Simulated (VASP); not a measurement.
# CdSe (F-43m) in VASP: dielectric tensor with r2SCAN

Aim: the dielectric tensor of CdSe with r2SCAN.

All numbers are computed with VASP 6.6.1; they aren't measurements. Logs are shortened: lines on timing, memory, paths and dates and some standing lists are left out, and cuts for length are marked.

### 1 The cell of the first run

Symmetry: F-43m, No. 216, cubic system. Conventional cell: a = 6.136 Å, b = 6.136 Å, c = 6.136 Å, α = 90.00°, β = 90.00°, γ = 90.00°. Within 3.5 Å of Cd (site symmetry -43m) lie 4 Se at 2.66 Å. Se (site symmetry -43m) has 4 Cd at 2.66 Å within 3.5 Å.

### 2 Dielectric tensor, r2SCAN

INCAR reads:

```
SYSTEM = CdSe
PREC = Accurate ; ENCUT = 520
EDIFF = 1E-8 ; ISMEAR = 0
SIGMA = 0.01 ; LREAL = .FALSE.
LASPH = .TRUE. ; NELM = 100
ALGO = Normal ; ISIF = 2
LWAVE = .FALSE. ; LCHARG = .FALSE.
METAGGA = R2SCAN ; LMIXTAU = .TRUE.
LCALCEPS = .TRUE.
```

KPOINTS reads:

```
Automatic mesh
0
G
  6 6 6
  0 0 0
```

POSCAR reads:

```
CdSe
1.0
    0.0000000000      3.0677809692      3.0677809692
    3.0677809692      0.0000000000      3.0677809692
    3.0677809692      3.0677809692      0.0000000000
Cd Se
1 1
Direct
    0.0000000000      0.0000000000      0.0000000000
    0.2500000000      0.2500000000      0.2500000000
```

Potentials or basis: VASP PAW PBE potentials, release 64 (Cd, Se).

The run is started by

```bash
cat potpaw_PBE.64/Cd/POTCAR potpaw_PBE.64/Se/POTCAR > POTCAR
mpirun -np 1 vasp_std > vasp.out
```

OUTCAR:

```text
SYSTEM = CdSe
   PREC = Accurate
   ENCUT = 520
   EDIFF = 1E-8
   ISMEAR = 0
   LREAL = .FALSE.
   LASPH = .TRUE.
   NELM = 100
   ISIF = 2
   METAGGA = R2SCAN

 ion  position               nearest neighbor table
   1  0.000  0.000  0.000-   2 2.66   2 2.66   2 2.66   2 2.66
   2  0.250  0.250  0.250-   1 2.66   1 2.66   1 2.66   1 2.66

  LATTYP: Found a face centered cubic cell.
 ALAT       =     6.1355619384

  Lattice vectors:

 A1 = (   0.0000000000,   3.0677809692,   3.0677809692)
 A2 = (   3.0677809692,   0.0000000000,   3.0677809692)
 A3 = (   3.0677809692,   3.0677809692,   0.0000000000)

Analysis of symmetry for initial positions (statically):
=====================================================================
 Subroutine PRICEL returns:
 Original cell was already a primitive cell.

 Routine SETGRP: Setting up the symmetry group for a
 face centered cubic supercell.

 Subroutine GETGRP returns: Found 24 space group operations
 (whereof 24 operations were pure point group operations)
 out of a pool of 48 trial point group operations.

The static configuration has the point symmetry T_d .

Analysis of symmetry for dynamics (positions and initial velocities):
=====================================================================
 Subroutine PRICEL returns:
 Original cell was already a primitive cell.

 Routine SETGRP: Setting up the symmetry group for a
 face centered cubic supercell.

 Subroutine GETGRP returns: Found 24 space group operations
 (whereof 24 operations were pure point group operations)
 out of a pool of 48 trial point group operations.

The dynamic configuration has the point symmetry T_d .

 Subroutine INISYM returns: Found 24 space group operations
 (whereof 24 operations are pure point group operations),
 and found     1 'primitive' translations

----------------------------------------------------------------------------------------

                                     Primitive cell

  volume of cell :      57.7435

  direct lattice vectors                    reciprocal lattice vectors
     0.000000000  3.067780969  3.067780969    -0.162984256  0.162984256  0.162984256
     3.067780969  0.000000000  3.067780969     0.162984256 -0.162984256  0.162984256
     3.067780969  3.067780969  0.000000000     0.162984256  0.162984256 -0.162984256

  length of vectors
     4.338497453  4.338497453  4.338497453     0.282297013  0.282297013  0.282297013

  position of ions in fractional coordinates (direct lattice)
     0.000000000  0.000000000  0.000000000
     0.250000000  0.250000000  0.250000000

  ion indices of the primitive-cell ions
   primitive index   ion index
                 1           1
                 2           2

----------------------------------------------------------------------------------------

 KPOINTS: Automatic mesh

Automatic generation of k-mesh.
 Grid dimensions read from file:
 generate k-points for:    6    6    6

 Generating k-lattice:

  Cartesian coordinates                     Fractional coordinates (reciprocal lattice)
    -0.027164043  0.027164043  0.027164043     0.166666667  0.000000000  0.000000000
     0.027164043 -0.027164043  0.027164043     0.000000000  0.166666667  0.000000000
     0.027164043  0.027164043 -0.027164043     0.000000000  0.000000000  0.166666667

  Length of vectors
     0.047049502  0.047049502  0.047049502

  Shift w.r.t. Gamma in fractional coordinates (k-lattice)
     0.000000000  0.000000000  0.000000000

 Subroutine IBZKPT returns following result:
 ===========================================

 Found     16 irreducible k-points:

 Following reciprocal coordinates:
            Coordinates               Weight
  0.000000  0.000000  0.000000      1.000000
  0.166667  0.000000  0.000000      8.000000
  0.333333  0.000000  0.000000      8.000000
  0.500000  0.000000  0.000000      4.000000
  0.166667  0.166667  0.000000      6.000000
  0.333333  0.166667  0.000000     24.000000
[... 8 lines left out ...]
 -0.333333  0.333333  0.166667     24.000000
 -0.333333  0.500000  0.166667     12.000000
   k-points           NKPTS =     16   k-points in BZ     NKDIM =     16   number of bands    NBANDS=     13
   number of dos      NEDOS =    301   number of ions     NIONS =      2
   total plane-waves  NPLWV =  32768
   dimension x,y,z NGX =    32 NGY =   32 NGZ =   32
   dimension x,y,z NGXF=    64 NGYF=   64 NGZF=   64
   ions per type =               1   1
   NGX,Y,Z   is equivalent  to a cutoff of  12.26, 12.26, 12.26 a.u.
   NGXF,Y,Z  is equivalent  to a cutoff of  24.52, 24.52, 24.52 a.u.
 SYSTEM =  CdSe
   PREC   = accura    normal or accurate (medium, high low for compatibility)
   ISTART =      0    job   : 0-new  1-cont  2-samecut
   ICHARG =      2    charge: 1-file 2-atom 10-const
   ISPIN  =      1    spin polarized calculation?
   LNONCOLLINEAR =      F non collinear calculations
   LSORBIT =      F    spin-orbit coupling
   LASPH  =      T    aspherical Exc in radial PAW
   ENCUT  =  520.0 eV  38.22 Ry    6.18 a.u.   8.07  8.07  8.07*2*pi/ulx,y,z
   NELM   =    100;   NELMIN=  2; NELMDL= -5     # of ELM steps
   EDIFF  = 0.1E-07   stopping-criterion for ELM
   LREAL  =      F    real-space projection
   EDIFFG = 0.1E-06   stopping-criterion for IOM
   NSW    =      0    number of steps for IOM
   IBRION =     -1    ionic relax: 0-MD 1-quasi-New 2-CG
   NFREE  =      0    steps in history (QN), initial steepest desc. (CG)
   ISIF   =      2    stress and relaxation
   ISYM   =      2    0-nonsym 1-usesym 2-fastsym
   POTIM  = 0.5000    time-step for ionic-motion
   TEBEG  =    0.0;   TEEND  =   0.0 temperature during run
   PSTRESS=    0.0 pullay stress
   NELECT =      18.0000    total number of electrons
   NUPDOWN=      -1.0000    fix difference up-down
   EMIN   =  10.00;   EMAX   =-10.00  energy-range for DOS
   EFERMI =   0.00;   METHOD = LEGACY
   ISMEAR =     0;   SIGMA  =   0.01  broadening in eV -4-tet -1-fermi 0-gaus
   EFERMI_NEDOS =   21; number of points for ismear=-14 and -15
   IALGO  =     38    algorithm
   IMIX   =      4    mixing-type and parameters
     AMIX     =   0.40;   BMIX     =  1.00
     AMIX_MAG =   1.60;   BMIX_MAG =  1.00
  volume/ion in A,a.u.               =      28.87       194.84
  Fermi-wavevector in a.u.,A,eV,Ry     =   1.110021  2.097636 16.764382  1.232147
  Thomas-Fermi vector in A             =   2.246568
   LORBIT       =      0    0 simple, 1 ext, 2 COOP (PROOUT), +10 PAW based schemes
   METAGGA = R2SCAN    functional components
   LHFCALC =     F    Hartree Fock is set to
   AEXX    =    0.0000 exact exchange contribution
   IVDW    =     0    specifies the selected vdW correction
   LEPSILON=     F    determine dielectric tensor
   LRPA    =     F    only Hartree local field effects (RPA)
   LRPA       =     F
 non-spin polarized calculation
 Gauss-broadening in eV      SIGMA  =   0.01
  energy-cutoff  :      520.00
  volume of cell :       57.74
 maximum number of plane-waves:      1588
   NGX = 17   NGY = 17   NGZ = 17

 number of electron      18.0000008 magnetization

 Free energy of the ion-electron system (eV)
  ---------------------------------------------------
  ext. energy  EPLUGINS =         0.00000000
  ---------------------------------------------------
  free energy    TOTEN  =       -35.91321150 eV

  energy without entropy =      -35.91321150  energy(sigma->0) =      -35.91321150

 E-fermi :   0.4829     XC(G=0):  -9.3023

 val. band max:        0.4411162286   @ k =   0.0000   0.0000   0.0000
 cond. band min:   10000.0000000000   @ k =   0.0000   0.0000   0.0000
 fundamental gap:   9999.5588837714
 Fermi energy:         0.4829481003

 k-point     1 :       0.0000    0.0000    0.0000
  band No.  band energies     occupation
      1     -12.4302      2.00000
      2      -7.6451      2.00000
      3      -7.6445      2.00000
      4      -7.6439      2.00000
      5      -7.2721      2.00000
      6      -7.2721      2.00000
      7       0.4402      2.00000
      8       0.4409      2.00000
      9       0.4411      2.00000
     10   10000.0000      0.00000
     11   10000.0000      0.00000
     12   10000.0000      0.00000
     13   10000.0000      0.00000
[... 353 lines left out ...]
 k-point    24 :       0.0000    0.3333    0.1667
  band No.  band energies     occupation
      1     -12.1647      2.00000
      2      -7.5521      2.00000
      3      -7.5317      2.00000
      4      -7.3791      2.00000
      5      -7.2463      2.00000
      6      -7.2457      2.00000
      7      -2.4952      2.00000
      8      -0.5571      2.00000
      9      -0.4887      2.00000
     10   10000.0000      0.00000
     11   10000.0000      0.00000
     12   10000.0000      0.00000
     13   10000.0000      0.00000

 [... further k-points ...]

------------------------ aborting loop because EDIFF is reached ----------------------------------------

            Ionic dipole moment: p[ion]=(     9.20334     9.20334     9.20334 ) |e| Angst

 Total electronic dipole moment: p[elc]=(     0.01363     0.01363     0.03076 ) |e| Angst

 MACROSCOPIC STATIC DIELECTRIC TENSOR (including local field effects)
 ------------------------------------------------------
           6.373503    -0.000000    -0.000000
           0.000000     6.373503    -0.000000
          -0.000000     0.000000     6.373503
 ------------------------------------------------------

 PIEZOELECTRIC TENSOR (including local field effects) (e Angst)
          XX          YY          ZZ          XY          YZ          ZX
  --------------------------------------------------------------------------------
  x    -0.00000     0.00000     0.00000     0.00000    -2.29131     0.00000
  y    -0.00000    -0.00000    -0.00000     0.00000     0.00000    -2.29131
  z    -0.00000    -0.00000     0.00000    -2.29131     0.00000     0.00000

 PIEZOELECTRIC TENSOR (including local field effects) (C/m^2)
          XX          YY          ZZ          XY          YZ          ZX
  --------------------------------------------------------------------------------
  x    -0.00000     0.00000     0.00000     0.00000    -0.63576     0.00000
  y    -0.00000    -0.00000    -0.00000     0.00000     0.00000    -0.63576
  z    -0.00000    -0.00000     0.00000    -0.63576     0.00000     0.00000

 BORN EFFECTIVE CHARGES (including local field effects) (in |e|, cummulative output)
 ---------------------------------------------------------------------------------
 ion    1
    1     2.25831    -0.00000     0.00000
    2    -0.00000     2.25831    -0.00000
    3     0.00000     0.00000     2.25831
 ion    2
    1    -2.25831     0.00000     0.00000
    2     0.00000    -2.25831     0.00000
    3    -0.00000    -0.00000    -2.25831

  FORCE on cell =-STRESS in cart. coord.  units (eV):
  Direction    XX          YY          ZZ          XY          YZ          ZX
  --------------------------------------------------------------------------------------
  -------------------------------------------------------------------------------------
  Total        0.0717493      0.0717493      0.0717493      0.0000000      0.0000000      0.0000000
  in kB        1.9907896      1.9907896      1.9907896      0.0000000      0.0000000      0.0000000
  external PRESSURE =       1.9907896 kB  Pullay stress =       0.0000000 kB

 VOLUME and BASIS-vectors are now :
 -----------------------------------------------------------------------------
  energy-cutoff  :      520.00
  volume of cell :       57.74
      direct lattice vectors                 reciprocal lattice vectors
     0.000000000  3.067780969  3.067780969    -0.162984256  0.162984256  0.162984256
     3.067780969  0.000000000  3.067780969     0.162984256 -0.162984256  0.162984256
     3.067780969  3.067780969  0.000000000     0.162984256  0.162984256 -0.162984256

 POSITION                                       TOTAL-FORCE (eV/Angst)
 -----------------------------------------------------------------------------------
      0.00000      0.00000      0.00000        -0.000000     -0.000000     -0.000000
      1.53389      1.53389      1.53389         0.000000      0.000000      0.000000
 -----------------------------------------------------------------------------------
    total drift:                               -0.000004     -0.000004     -0.000004

  FREE ENERGIE OF THE ION-ELECTRON SYSTEM (eV)
  ---------------------------------------------------
  free  energy   TOTEN  =       -35.9132115040 eV

  energy  without entropy=      -35.9132115040  energy(sigma->0) =      -35.91321150
```

Run time: 19 min. Hardware: 1 thread of Intel Xeon 6975P-C (Granite Rapids), shared host; peak memory 0.38 GiB.

What came out:

```
Band gap on the k mesh                  : 1.03 eV, direct
Electronic dielectric tensor (diagonal) : 6.37
Born charges (mean of the diagonal)     : Cd +2.26; Se -2.26 e
```

Electronic dielectric tensor:
```
6.37 0.00 0.00
0.00 6.37 0.00
0.00 0.00 6.37
```

Born effective charge tensors (e):
atom 1, Cd
```
2.26 0.00 0.00
0.00 2.26 0.00
0.00 0.00 2.26
```
atom 2, Se
```
-2.26  0.00  0.00
 0.00 -2.26  0.00
 0.00  0.00 -2.26
```

Dipole moments of the cell (e·Å, modulo the quantum; the electronic one includes what the last applied field induces): ionic 9.203, 9.203, 9.203; electronic 0.014, 0.014, 0.031

Caveat: the PAW data sets were made with another functional, which shifts forces and pressure a little.

Where the log of VASP gives a gap of about 10000 eV, its empty bands hold a placeholder energy. The results here don't use that gap.

A field or a displacement lowers the symmetry, so a later listing in VASP's log can have more k points than the NKPTS at its start.

Checking the settings:

The output of the VASP run above holds a warning:

```
One or more components of EFIELD_PEAD are too large for comfort. In
all probability, you are too near to the onset of Zener tunneling.
Possible SOLUTIONS:
) Choose a smaller electric field.
) Use a less dense grid of k-points.
```

The finite field is too strong for this gap and k mesh. Near the onset of Zener tunnelling the polarised state is no longer stable, and the response needn't be linear. A weaker field also needs a tight EDIFF, as the signal shrinks with it.

The run was repeated with this line in the INCAR, all else as before:

```
EFIELD_PEAD = 0.002 0.002 0.002
```

The warning no longer appears.

|  | first run | second run |
| --- | --- | --- |
| electronic dielectric constant, mean of the diagonal | 6.37 | 6.30 |
| largest Born charge in size, mean of the diagonal (e) | 2.26 | 2.25 |

With the change the dielectric constant falls by 0.07 (1.1 %). The weaker field's signal is nearer the noise of the electronic convergence, so the difference is a guide to the uncertainty rather than a correction.

Both runs used VASP 6.6.1, the later one in a build with local bug fixes that don't change this comparison. The second took 33 min on one core of an Intel Xeon Platinum 8375C, on a shared host.
